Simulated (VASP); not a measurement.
# P in VASP: settings compared

The runs below take P through single point, relaxation of cell and atoms, with r2SCAN, PBE, PBEsol, LDA, HSE06.

Everything below comes from runs of VASP 6.6.1. Logs are shortened: lines on timing, memory, paths and dates and some standing lists are left out, and cuts for length are marked.

## 1. The cell of the first run

The cell holds a slab with vacuum, 2 atoms: a = 3.273 Å, b = 3.273 Å, c = 26.152 Å, α = 90.00°, β = 90.00°, γ = 120.00°.

## 2. Single point, r2SCAN

The input, POSCAR:

```
P
1.0
    3.2728107451      0.0000000000      0.0000000000
   -1.6364053726      2.8343372471      0.0000000000
    0.0000000000      0.0000000000     26.1518814016
P
2
Direct
    0.3333333333      0.6666666667      0.3241110472
    0.6666666667      0.3333333333      0.3709036029
```

The input, INCAR.step1:

```
PREC = Accurate
ENCUT = 520
ISMEAR = 0
SIGMA = 0.01
LREAL = False
LASPH = True
NELM = 100
LDIPOL = True
IDIPOL = 3
DIPOL = 0.5 0.5 0.348
NBANDS = 12
GGA = PE
ALGO = Normal
EDIFF = 1E-4
LWAVE = True
LCHARG = False
```

The input, INCAR.step2:

```
PREC = Accurate
ENCUT = 520
EDIFF = 1E-6
ISMEAR = 0
SIGMA = 0.01
LREAL = False
LASPH = True
NELM = 100
ALGO = Normal
ISIF = 2
LWAVE = False
LCHARG = True
LDIPOL = True
IDIPOL = 3
DIPOL = 0.5 0.5 0.348
METAGGA = R2SCAN
LMIXTAU = True
LELF = True
LVHAR = True
LVACPOTAV = True
NBANDS = 12
ISTART = 1
```

The input, KPOINTS:

```
regular mesh
0
Gamma
  12 12 1
```

Potentials or basis: VASP PAW PBE potentials, release 64 (P).

Launch:

```sh
cat potpaw_PBE.64/P/POTCAR > POTCAR
cp INCAR.step1 INCAR
mpirun -np 1 vasp_std > vasp.out
cp INCAR.step2 INCAR
mpirun -np 1 vasp_std > vasp.out
```

OUTCAR:

```text
PREC = Accurate
   ENCUT = 520
   EDIFF = 1E-6
   ISMEAR = 0
   LREAL = False
   LASPH = True
   NELM = 100
   ISIF = 2
   METAGGA = R2SCAN
   ISTART = 1

 ion  position               nearest neighbor table
   1  0.333  0.667  0.324-   2 2.25   2 2.25   2 2.25
   2  0.667  0.333  0.371-   1 2.25   1 2.25   1 2.25

  LATTYP: Found a hexagonal cell.
 ALAT       =     3.2728107451
 C/A-ratio  =     7.9906488454

  Lattice vectors:

 A1 = (   3.2728107451,   0.0000000000,   0.0000000000)
 A2 = (  -1.6364053726,   2.8343372471,   0.0000000000)
 A3 = (   0.0000000000,   0.0000000000,  26.1518814016)

Analysis of symmetry for initial positions (statically):
=====================================================================
 Subroutine PRICEL returns:
 Original cell was already a primitive cell.

 Routine SETGRP: Setting up the symmetry group for a
 hexagonal supercell.

 Subroutine GETGRP returns: Found 12 space group operations
 (whereof  6 operations were pure point group operations)
 out of a pool of 24 trial point group operations.

The static configuration has the point symmetry C_3v.
 The point group associated with its full space group is D_3d.

Analysis of symmetry for dynamics (positions and initial velocities):
=====================================================================
 Subroutine PRICEL returns:
 Original cell was already a primitive cell.

 Routine SETGRP: Setting up the symmetry group for a
 hexagonal supercell.

 Subroutine GETGRP returns: Found 12 space group operations
 (whereof  6 operations were pure point group operations)
 out of a pool of 24 trial point group operations.

The dynamic configuration has the point symmetry C_3v.
 The point group associated with its full space group is D_3d.

 Subroutine INISYM returns: Found 12 space group operations
 (whereof  6 operations are pure point group operations),
 and found     1 'primitive' translations

----------------------------------------------------------------------------------------

                                     Primitive cell

  volume of cell :     242.5914

  direct lattice vectors                    reciprocal lattice vectors
     3.272810745  0.000000000  0.000000000     0.305547762  0.176408083  0.000000000
    -1.636405373  2.834337247  0.000000000     0.000000000  0.352816166  0.000000000
     0.000000000  0.000000000 26.151881402     0.000000000  0.000000000  0.038238167

  length of vectors
     3.272810745  3.272810745 26.151881402     0.352816166  0.352816166  0.038238167

  position of ions in fractional coordinates (direct lattice)
     0.333333333  0.666666667  0.324111047
     0.666666667  0.333333333  0.370903603

  ion indices of the primitive-cell ions
   primitive index   ion index
                 1           1
                 2           2

----------------------------------------------------------------------------------------

 KPOINTS: regular mesh

Automatic generation of k-mesh.
 Grid dimensions read from file:
 generate k-points for:   12   12    1

 Generating k-lattice:

  Cartesian coordinates                     Fractional coordinates (reciprocal lattice)
     0.025462314  0.014700674  0.000000000     0.083333333 -0.000000000  0.000000000
     0.000000000  0.029401347  0.000000000     0.000000000  0.083333333  0.000000000
     0.000000000  0.000000000  0.038238167     0.000000000  0.000000000  1.000000000

  Length of vectors
     0.029401347  0.029401347  0.038238167

  Shift w.r.t. Gamma in fractional coordinates (k-lattice)
     0.000000000  0.000000000  0.000000000

 Subroutine IBZKPT returns following result:
 ===========================================

 Found     19 irreducible k-points:

 Following reciprocal coordinates:
            Coordinates               Weight
  0.000000  0.000000  0.000000      1.000000
  0.083333 -0.000000  0.000000      6.000000
  0.166667 -0.000000  0.000000      6.000000
  0.250000 -0.000000  0.000000      6.000000
  0.333333 -0.000000  0.000000      6.000000
  0.416667 -0.000000  0.000000      6.000000
[... 11 lines left out ...]
  0.333333  0.250000  0.000000     12.000000
  0.333333  0.333333  0.000000      2.000000
   k-points           NKPTS =     19   k-points in BZ     NKDIM =     19   number of bands    NBANDS=     12
   number of dos      NEDOS =    301   number of ions     NIONS =      2
   total plane-waves  NPLWV = 112896
   dimension x,y,z NGX =    24 NGY =   24 NGZ =  196
   dimension x,y,z NGXF=    48 NGYF=   48 NGZF=  392
   ions per type =               2
   NGX,Y,Z   is equivalent  to a cutoff of  12.19, 12.19, 12.46 a.u.
   NGXF,Y,Z  is equivalent  to a cutoff of  24.38, 24.38, 24.92 a.u.
 SYSTEM =  unknown system
   PREC   = accura    normal or accurate (medium, high low for compatibility)
   ISTART =      1    job   : 0-new  1-cont  2-samecut
   ICHARG =      0    charge: 1-file 2-atom 10-const
   ISPIN  =      1    spin polarized calculation?
   LNONCOLLINEAR =      F non collinear calculations
   LSORBIT =      F    spin-orbit coupling
   LASPH  =      T    aspherical Exc in radial PAW
   ENCUT  =  520.0 eV  38.22 Ry    6.18 a.u.   6.09  6.09 48.63*2*pi/ulx,y,z
   NELM   =    100;   NELMIN=  2; NELMDL=  0     # of ELM steps
   EDIFF  = 0.1E-05   stopping-criterion for ELM
   LREAL  =      F    real-space projection
   EDIFFG = 0.1E-04   stopping-criterion for IOM
   NSW    =      0    number of steps for IOM
   IBRION =     -1    ionic relax: 0-MD 1-quasi-New 2-CG
   NFREE  =      0    steps in history (QN), initial steepest desc. (CG)
   ISIF   =      2    stress and relaxation
   ISYM   =      2    0-nonsym 1-usesym 2-fastsym
   POTIM  = 0.5000    time-step for ionic-motion
   TEBEG  =    0.0;   TEEND  =   0.0 temperature during run
   PSTRESS=    0.0 pullay stress
   NELECT =      10.0000    total number of electrons
   NUPDOWN=      -1.0000    fix difference up-down
   EMIN   =  10.00;   EMAX   =-10.00  energy-range for DOS
   EFERMI =   0.00;   METHOD = LEGACY
   ISMEAR =     0;   SIGMA  =   0.01  broadening in eV -4-tet -1-fermi 0-gaus
   EFERMI_NEDOS =   21; number of points for ismear=-14 and -15
   IALGO  =     38    algorithm
   IMIX   =      4    mixing-type and parameters
     AMIX     =   0.40;   BMIX     =  1.00
     AMIX_MAG =   1.60;   BMIX_MAG =  1.00
  volume/ion in A,a.u.               =     121.30       818.54
  Fermi-wavevector in a.u.,A,eV,Ry     =   0.565522  1.068682  4.351353  0.319815
  Thomas-Fermi vector in A             =   1.603536
   LORBIT       =      0    0 simple, 1 ext, 2 COOP (PROOUT), +10 PAW based schemes
   METAGGA = R2SCAN    functional components
   LHFCALC =     F    Hartree Fock is set to
   AEXX    =    0.0000 exact exchange contribution
   IVDW    =     0    specifies the selected vdW correction
   LEPSILON=     F    determine dielectric tensor
   LRPA    =     F    only Hartree local field effects (RPA)
 non-spin polarized calculation
 Gauss-broadening in eV      SIGMA  =   0.01
  energy-cutoff  :      520.00
  volume of cell :      242.59
 maximum number of plane-waves:      6606
   NGX = 13   NGY = 13   NGZ = 97

 dipolmoment           0.000000      0.000000      0.000001 electrons x Angstroem

 number of electron       9.9999998 magnetization

 dipolmoment           0.000000      0.000000     -0.000002 electrons x Angstroem

 Free energy of the ion-electron system (eV)
  ---------------------------------------------------
  ext. energy  EPLUGINS =         0.00000000
  ---------------------------------------------------
  free energy    TOTEN  =       -17.85585571 eV

  energy without entropy =      -17.85585571  energy(sigma->0) =      -17.85585571

 E-fermi :  -4.4802     XC(G=0):  -1.9722

 val. band max:       -4.6055820875   @ k =   0.1667   0.1667   0.0000
 cond. band min:      -2.4059629974   @ k =   0.3333  -0.0000   0.0000
 fundamental gap:      2.1996190901
 Fermi energy:        -4.4801752880

 k-point     1 :       0.0000    0.0000    0.0000
  band No.  band energies     occupation
      1     -19.5437      2.00000
      2     -11.2413      2.00000
      3      -4.9987      2.00000
      4      -4.8686      2.00000
      5      -4.8686      2.00000
      6      -0.4630      0.00000
      7      -0.4630      0.00000
      8      -0.3302      0.00000
      9       1.3842      0.00000
     10       1.7722      0.00000
     11       2.1243      0.00000
     12       2.3130      0.00000

 k-point     2 :       0.0833   -0.0000    0.0000
  band No.  band energies     occupation
      1     -19.4253      2.00000
      2     -11.1612      2.00000
      3      -5.7677      2.00000
      4      -5.1286      2.00000
      5      -4.9323      2.00000
      6      -0.7410      0.00000
      7      -0.1219      0.00000
      8       0.5262      0.00000
      9       1.5216      0.00000
     10       1.8973      0.00000
     11       2.2414      0.00000
     12       2.4433      0.00000

 k-point     3 :       0.1667   -0.0000    0.0000
  band No.  band energies     occupation
      1     -19.0728      2.00000
      2     -10.9701      2.00000
      3      -7.4235      2.00000
      4      -5.6929      2.00000
      5      -4.7658      2.00000
      6      -1.4060      0.00000
      7       0.5757      0.00000
      8       1.5827      0.00000
      9       1.9164      0.00000
     10       2.3001      0.00000
     11       2.6270      0.00000
     12       2.8333      0.00000

 k-point     4 :       0.2500   -0.0000    0.0000
  band No.  band energies     occupation
      1     -18.4947      2.00000
      2     -11.0024      2.00000
      3      -8.7609      2.00000
      4      -6.2770      2.00000
      5      -4.6401      2.00000
      6      -2.0754      0.00000
      7       0.8559      0.00000
      8       1.0793      0.00000
      9       2.5400      0.00000
     10       2.9439      0.00000
     11       3.2724      0.00000
     12       3.4777      0.00000

 k-point     5 :       0.3333   -0.0000    0.0000
  band No.  band energies     occupation
      1     -17.7147      2.00000
      2     -11.9923      2.00000
      3      -8.8572      2.00000
      4      -6.7443      2.00000
      5      -4.8717      2.00000
      6      -2.4060      0.00000
      7      -0.1148      0.00000
      8       1.2058      0.00000
      9       3.2904      0.00000
     10       3.5158      0.00000
     11       3.9286      0.00000
     12       4.3534      0.00000
[... 153 lines left out ...]
      1     -15.8805      2.00000
      2     -14.0739      2.00000
      3      -9.1197      2.00000
      4      -7.2456      2.00000
      5      -5.9446      2.00000
      6      -1.3124      0.00000
      7       0.0351      0.00000
      8       0.7985      0.00000
      9       2.7609      0.00000
     10       6.0109      0.00000
     11       6.4959      0.00000
     12       6.5422      0.00000

 k-point    17 :       0.2500    0.2500    0.0000
  band No.  band energies     occupation
      1     -16.5393      2.00000
      2     -13.0716      2.00000
      3      -9.4032      2.00000
      4      -7.8204      2.00000
      5      -5.2598      2.00000
      6      -1.3246      0.00000
      7      -0.0334      0.00000
      8       2.1018      0.00000
      9       3.2992      0.00000
     10       4.4969      0.00000
     11       4.9669      0.00000
     12       5.2326      0.00000

 k-point    18 :       0.3333    0.2500    0.0000
  band No.  band energies     occupation
      1     -15.6495      2.00000
      2     -14.0299      2.00000
      3      -9.9139      2.00000
      4      -7.0845      2.00000
      5      -5.8661      2.00000
      6      -1.8315      0.00000
      7       0.7184      0.00000
      8       1.6205      0.00000
      9       3.6296      0.00000
     10       5.0512      0.00000
     11       5.9396      0.00000
     12       6.2327      0.00000

 k-point    19 :       0.3333    0.3333    0.0000
  band No.  band energies     occupation
      1     -14.7982      2.00000
      2     -14.7982      2.00000
      3     -10.2858      2.00000
      4      -6.4117      2.00000
      5      -6.4117      2.00000
      6      -2.1499      0.00000
      7       1.4134      0.00000
      8       1.4134      0.00000
      9       4.2737      0.00000
     10       5.7557      0.00000
     11       5.7559      0.00000
     12       6.0851      0.00000

------------------------ aborting loop because EDIFF is reached ----------------------------------------

  FORCE on cell =-STRESS in cart. coord.  units (eV):
  Direction    XX          YY          ZZ          XY          YZ          ZX
  --------------------------------------------------------------------------------------
  -------------------------------------------------------------------------------------
  Total       -0.1579976     -0.1579976     -0.1880502      0.0000000      0.0000000     -0.0000000
  in kB       -1.0434839     -1.0434839     -1.2419639      0.0000000      0.0000000     -0.0000000
  external PRESSURE =      -1.1096439 kB  Pullay stress =       0.0000000 kB

 VOLUME and BASIS-vectors are now :
 -----------------------------------------------------------------------------
  energy-cutoff  :      520.00
  volume of cell :      242.59
      direct lattice vectors                 reciprocal lattice vectors
     3.272810745  0.000000000  0.000000000     0.305547762  0.176408083  0.000000000
    -1.636405373  2.834337247  0.000000000     0.000000000  0.352816166  0.000000000
     0.000000000  0.000000000 26.151881402     0.000000000  0.000000000  0.038238167

 POSITION                                       TOTAL-FORCE (eV/Angst)
 -----------------------------------------------------------------------------------
     -0.00000      1.88956      8.47611         0.000000      0.000000      0.145963
      1.63641      0.94478      9.69983        -0.000000      0.000000     -0.145963
 -----------------------------------------------------------------------------------
    total drift:                               -0.000000     -0.000000     -0.000022

  FREE ENERGIE OF THE ION-ELECTRON SYSTEM (eV)
  ---------------------------------------------------
  free  energy   TOTEN  =       -17.8558557139 eV

  energy  without entropy=      -17.8558557139  energy(sigma->0) =      -17.85585571

 vacuum level on the upper side and lower side of the slab         1.803         1.803
```

Wall time 100 s (1 thread of Intel Xeon 6975P-C (Granite Rapids), shared host); peak memory 0.37 GiB.

What came out:

```
Free energy            : -17.8559 eV
Largest force          : 0.146 eV/Å
Band gap on the k mesh : 2.20 eV (least direct gap 2.47 eV)
```

Forces on the atoms (eV/Å):
```
P    0.000  0.000  0.146
P    0.000  0.000 -0.146
```

Caveat: the PAW data sets were made with another functional, which shifts forces and pressure a little.

## 3. Relaxation of cell and atoms, PBE

This run uses another cell than the first one.

The input, INCAR:

```
SYSTEM = P
PREC = Accurate ; ENCUT = 600
EDIFF = 1E-6 ; ISMEAR = -1
SIGMA = 0.02 ; LREAL = .False.
LASPH = .True. ; NELM = 100
ALGO = Normal ; ISIF = 3
LWAVE = .False. ; LCHARG = .False.
LDIPOL = .True. ; IDIPOL = 3
DIPOL = 0.5 0.5 0.535 ; GGA = PE
IBRION = 2 ; NSW = 80
EDIFFG = -0.005
```

The input, KPOINTS:

```
Automatic mesh
0
Gamma
  12 12 1
  0 0 0
```

The input, POSCAR:

```
P
1.0
    3.1002073000      0.0000000000      0.0000000000
   -1.5501036500      2.6848582788      0.0000000000
    0.0000000000      0.0000000000     17.0000000000
P
2
Direct
    0.3333333333      0.6666666667      0.5000000000
    0.6666666667      0.3333333333      0.5691729824
```

Potentials or basis: VASP PAW PBE potentials, release 64 (P).

Launch:

```sh
cat potpaw_PBE.64/P/POTCAR > POTCAR
mpirun -np 1 vasp_std > vasp.out
```

Run time: 2.3 min. Hardware: 1 thread of Intel Xeon 6975P-C (Granite Rapids), shared host; peak memory 0.31 GiB.

Results (log left out):

- Free energy: -10.7329 eV
- Relaxed cell: a = 3.277 Å, b = 3.277 Å, c = 17.173 Å, α = 90.00°, β = 90.00°, γ = 120.00°
- Space group after relaxing (to 0.1 Å): P-3m1 (No. 164)
- Energy gained by relaxing: 134.2 meV/atom
- Ionic steps: 11
- Band gap on the k mesh: 1.96 eV (least direct gap 2.22 eV)

The path:
```
step  energy change (eV)  largest force (eV/Å)  pressure (GPa)  volume (Å³)
   1              0.0000                2.0312            3.94       141.50
   2              0.1836                3.0654           -2.64       180.13
   3             -0.2388                0.6607            0.19       156.10
   4             -0.2391                0.5959            0.28       155.64
   5             -0.2677                0.0679           -0.06       160.53
   6             -0.2683                0.0151           -0.02       159.90
   7             -0.2683                0.0039           -0.03       159.99
   8             -0.2683                0.0151            0.01       159.72
   9             -0.2683                0.0090            0.00       159.81
  10             -0.2683                0.0099            0.00       159.80
  11             -0.2683                0.0009            0.00       159.75
```

Final structure:
```
P
1.0
     3.27735    0.00000    0.00000
    -1.63867    2.83827    0.00000
     0.00000    0.00000   17.17325
P
2
Direct
  0.33333 0.66667 0.49858
  0.66667 0.33333 0.57060
```

Levels at points of the mesh, in eV from the valence-band top:
| k point | band 2 | band 3 | band 4 | band 5 | band 6 | band 7 | band 8 | band 9 |
| --- | --- | --- | --- | --- | --- | --- | --- | --- |
| (0.00, 0.00, 0.00) | -6.40 | -0.39 | -0.12 | -0.12 | 3.83 | 3.92 | 3.92 | 5.38 |
| (0.50, 0.00, 0.00) | -8.95 | -3.13 | -2.27 | -1.35 | 2.03 | 3.58 | 5.38 | 6.47 |

Caveat: the relaxation moved the vacuum too, so the length across it says nothing of the material.

## 4. Relaxation of cell and atoms, PBEsol

This run uses another cell than the first one.

The input, INCAR:

```
SYSTEM = P
  PREC = Accurate
  ENCUT = 600
  EDIFF = 1E-6
  ISMEAR = -1
  SIGMA = 0.02
  LREAL = .FALSE.
  LASPH = .TRUE.
  NELM = 100
  ALGO = Normal
  ISIF = 3
  LWAVE = .FALSE.
  LCHARG = .FALSE.
  LDIPOL = .TRUE.
  IDIPOL = 3
  DIPOL = 0.5 0.5 0.348
  GGA = PS
  IBRION = 2
  NSW = 80
  EDIFFG = -0.005
```

The input, KPOINTS:

```
Automatic mesh
0
G
  12 12 1
  0 0 0
```

The input, POSCAR:

```
P
1.0
    3.2789996868      0.0000000000      0.0000000000
   -1.6394998434      2.8396970278      0.0000000000
    0.0000000000      0.0000000000     26.1518814016
P
2
Direct
    0.3333333333      0.6666666667      0.3237635899
    0.6666666667      0.3333333333      0.3712510602
```

Launch:

```sh
cat potpaw_PBE.64/P/POTCAR > POTCAR
mpirun -np 1 vasp_std > vasp.out
```

Run time: 2.7 min. Hardware: 1 thread of Intel Xeon 6975P-C (Granite Rapids), shared host; peak memory 0.42 GiB.

It converged, with:

| Item | Value |
| --- | --- |
| Free energy | -11.4026 eV |
| Relaxed cell | a = 3.237 Å, b = 3.237 Å, c = 26.147 Å, α = 90.00°, β = 90.00°, γ = 120.00° |
| Space group after relaxing (to 0.1 Å) | P-3m1 (No. 164) |
| Energy gained by relaxing | 4.7 meV/atom |
| Ionic steps | 6 |
| Largest force after relaxing | 0.004 eV/Å |
| Band gap on the k mesh | 1.91 eV (least direct gap 2.20 eV) |

Forces in eV/Å, atoms in the order of the input:
```
P    0.000  0.000 -0.004
P    0.000  0.000  0.004
```

The path:
```
step  energy change (eV)  largest force (eV/Å)  pressure (GPa)  volume (Å³)
   1              0.0000                0.1546           -0.35       243.51
   2             -0.0036                0.4085            0.29       234.12
   3             -0.0081                0.1608            0.00       238.06
   4             -0.0091                0.0695            0.00       236.88
   5             -0.0093                0.0001            0.00       237.24
   6             -0.0093                0.0037            0.00       237.25
```

Final structure:
```xyz
2
Lattice="3.2369 0.0000 0.0000 -1.6184 2.8032 0.0000 0.0000 0.0000 26.1473" Properties=species:S:1:pos:R:3 pbc="T T T"
P     0.0000    1.8688    8.4656
P     1.6184    0.9344    9.7071
```

Levels at points of the mesh, in eV from the valence-band top:
```csv
k point,band 3,band 4,band 5,band 6,band 7,band 8
"(0.00, 0.00, 0.00)",-0.54,0.00,0.00,4.02,4.02,4.11
"(0.50, 0.00, 0.00)",-3.21,-2.26,-1.45,1.98,3.46,5.46
```

Caveat: the relaxation moved the vacuum too, so the length across it says nothing of the material; the PAW data sets were made with another functional, which shifts forces and pressure a little.

[end of part 1 of 2]

A second look at the settings:

A setting needs another look in some of the VASP runs behind these results. ISIF = 3 relaxes the whole cell, including the vector across the vacuum. That length has no physical value to relax to, so the relaxed volume means nothing, and if the vacuum shrinks the periodic images begin to interact. Only the in-plane vectors should relax.

Each run in the table below was done again with the change shown and all else as before. No other runs are compared here.

| run | change | quantity | first run | second run |
| --- | --- | --- | --- | --- |
| step 3: P, PBE, 12×12×1 mesh | third vector fixed | length of the vector across the vacuum (Å) | 17.173 | 17.000 |
| step 4: P, PBEsol, 12×12×1 mesh | third vector fixed | length of the vector across the vacuum (Å) | 26.147 | 26.152 |

The first runs' lengths across the vacuum, and their volumes, are artefacts of the relaxation.

All runs used VASP 6.6.1, the later ones in a build with local bug fixes that don't change this comparison. The second runs took 110 s to 177 s each on one core of an Intel Xeon, on a shared host.
